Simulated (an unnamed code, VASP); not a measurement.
## Two plane-wave programs on Si3As

File INCAR:

```
PREC     = Accurate       # precision mode
ENCUT    = 510            # plane-wave cutoff, eV
EDIFF    = 1E-7           # SCF threshold, eV
ISMEAR   = 0              # smearing method
SIGMA    = 0.1            # smearing width, eV
LREAL    = F              # projectors in reciprocal space
LASPH    = T              # aspherical terms in the spheres
NELM     = 120            # most SCF steps
ALGO     = Normal         # electronic algorithm
ISIF     = 3              # what is computed and relaxed
LWAVE    = F              # write WAVECAR
LCHARG   = F              # write CHGCAR
GGA      = PE             # functional
IBRION   = 2              # ionic algorithm
NSW      = 90             # ionic steps
EDIFFG   = -0.04          # ionic threshold
GGA_COMPAT= F            
NELMIN   = 4
```

KPOINTS

```
regular mesh
0
Gamma
  6 6 4
```

The input POSCAR:

```
Si3As
1.0
    3.2833407800      0.0000000000      0.0000000000
    0.0000000000      3.2833407800      0.0000000000
    0.0000000000      0.0000000000      6.3406148700
Si As
3 1
Direct
    0.5000000000      0.5000000000      0.2365449100
    0.5000000000      0.5000000000      0.7634550900
    0.0000000000      0.0000000000      0.5000000000
    0.0000000000      0.0000000000      0.0000000000
```

Input for the unnamed code:

```yaml
crystal:
  lattice:
    - [3.28334078, 0.0, 0.0]
    - [0.0, 3.28334078, 0.0]
    - [0.0, 0.0, 6.34061487]
  atoms:
    - { symbol: Si, position: [0.5, 0.5, 0.23654491] }
    - { symbol: Si, position: [0.5, 0.5, 0.76345509] }
    - { symbol: Si, position: [0.0, 0.0, 0.5] }
    - { symbol: As, position: [0.0, 0.0, 0.0] }
basis:
  ecutwfc: 420
kpoints:
  mp_grid: { grid: [6, 6, 4] }
hamiltonian:
  xc: pbe
scf:
  occupations: { method: gaussian, width: 0.1 }
  lower_state_search: "off"
output:
  forces: true
  stress: true
  eigenvalues: true
relax:
  adjacent_minimum: "off"
  f_tol: 0.04
  max_steps: 70
  cell: { stress_tol: 0.4 }
```

Change from the starting cell: species swapped into the HgPb3 type (P4/mmm, No. 123).

Alike in both runs: task relaxation of cell and atoms; functional PBE; k mesh 6 × 6 × 4; occupations gaussian, width 0.1 eV; no spin polarisation.

|  | VASP | unnamed code |
| --- | --- | --- |
| version | VASP 6.6.1 | unnamed code |
| potentials or method | VASP PAW PBE potentials, release 64 (Si, As_d), cutoff 510 eV | scalar-relativistic, plane waves, PAW |
| valence electrons in the cell | 27 | 27 |

The unnamed code gave:

| Property | Result |
| --- | --- |
| gap on the k mesh at the Fermi level, each at its own relaxed structure (eV) | none |
| relaxed volume (Å³/atom) | 15.83 |
| relaxed length of the cell vector where the two differ most in proportion (Å) | 6.002 |

**Question.** What did VASP give for the same quantities?

**Answer.** gap on the k mesh at the Fermi level, each at its own relaxed structure (eV): none; relaxed volume (Å³/atom): 15.98; relaxed length of the cell vector where the two differ most in proportion (Å): 5.855.

A gap of «none» marks a metal or a gap that the smearing closes.

Noted on VASP's run: too few bands were computed for a metal, which may touch its energy and stress.

How long it took:

|  | unnamed code | VASP |
| --- | --- | --- |
| wall time | 7.4 s | not given |
| run on | 1 thread | 1 core |
| processor | AMD EPYC 9R45 (Zen 5) | AMD EPYC 9R45 (Zen 5) |
| launch command | `dft run input.yaml --threads 1 --pin off --max-ram 2560MiB --backend cpu --events-out ev --progress --plain --runs-dir out` | `mpirun -np 1 vasp_std > vasp.out` |

Each time is that of a single run on a shared host, so it is rough. The unnamed code's time covers its whole relaxation, of 8 steps. The unnamed code was a development build.

A closer look at the VASP input:

The output of the VASP run above holds a warning:

```
Your highest band is occupied at some k-points! Unless you are
performing a calculation for an insulator or semiconductor, without
unoccupied bands, you have included TOO FEW BANDS!! Please increase
the parameter NBANDS in file INCAR to ensure that the highest band
is unoccupied at all k-points. It is always recommended to include
a few unoccupied bands to accelerate the convergence of
molecular-dynamics runs (even for insulators or semiconductors),
since the presence of unoccupied bands improves wavefunction
prediction and helps to suppress 'band-crossings'.
```

With 17 bands the highest one wasn't always empty. A run without an empty band can't tell whether further states should be occupied, and if they should, its results are off.

The run was repeated with this line in the INCAR, and nothing else changed:

```
NBANDS = 24
```

The warning no longer appears.

|  | first run | second run |
| --- | --- | --- |
| relaxed volume per atom (Å³) | 15.98 | 15.98 |
| relaxed length of the third cell vector (Å) | 5.855 | 5.856 |

Here the values hardly move, which could only be known by checking.

Both runs used VASP 6.6.1, the later one in a build with local bug fixes.
